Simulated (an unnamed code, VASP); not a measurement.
**Two plane-wave programs on MgO**

```
Mg O
1.0
     0.00000    2.07961    2.07961
     2.07961    0.00000    2.07961
     2.07961    2.07961    0.00000
Mg O
1 1
Direct
  0.00000 0.00000 0.00000
  0.50000 0.50000 0.50000
```

Alike in both runs: functional LDA; k mesh 10 × 10 × 10; occupations gaussian, width 0.02 eV; no spin polarisation.

The unnamed code relaxed the structure, and its values are those at the end. VASP's run is a single point on that final structure, the one shown.

|  | VASP | unnamed code |
| --- | --- | --- |
| version | VASP 6.6.1 | unnamed code |
| potentials or method | VASP PAW LDA potentials, release 64 (Mg_sv, O), cutoff 600 eV | scalar-relativistic, plane waves, PAW |
| valence electrons in the cell | 16 | 16 |

The unnamed code gave:

| Property | Result |
| --- | --- |
| gap on the k mesh at the Fermi level (eV) | 5.03 |
| least direct gap on the mesh (eV) | 5.03 |

Task: What did VASP give for the same quantities?

Result: gap on the k mesh at the Fermi level (eV): 5.06; least direct gap on the mesh (eV): 5.06.

LDA's correlation is that of Perdew and Zunger in VASP and of Perdew and Wang (1992) in the unnamed code.

Noted on VASP's run: the cutoff is short for stress, so the pressure is rough.

A second look at the settings:

There is a fault in the input of the VASP run above. ENCUT = 600 eV leaves little margin over the default cutoff (ENMAX) of the Mg_sv potential. An incomplete basis shows most in the stress, where it acts as a false pressure (Pulay stress), and so also in a relaxed cell. The usual choice for stresses is about 1.3 times the largest ENMAX.

So the calculation was run again with this line in the INCAR, and nothing else changed:

```
ENCUT = 650
```

|  | first run | second run |
| --- | --- | --- |
| pressure (GPa) | 0.38 | 0.00 |
| gap on the k mesh (eV) | 5.06 | 5.06 |

With the change the pressure falls by 0.38 GPa. As far as this setting goes, the second run's values are the better ones. The other settings and the input cell are as before, and weren't tested.

Both runs used VASP 6.6.1, the later one in a build with local bug fixes that don't change this comparison.

Command lines:

- VASP: `mpirun -np 1 vasp_std > vasp.out`
- unnamed code: `dft run input.yaml --threads 1 --pin off --max-ram 2560MiB --backend cpu --events-out ev --progress --plain --runs-dir out`
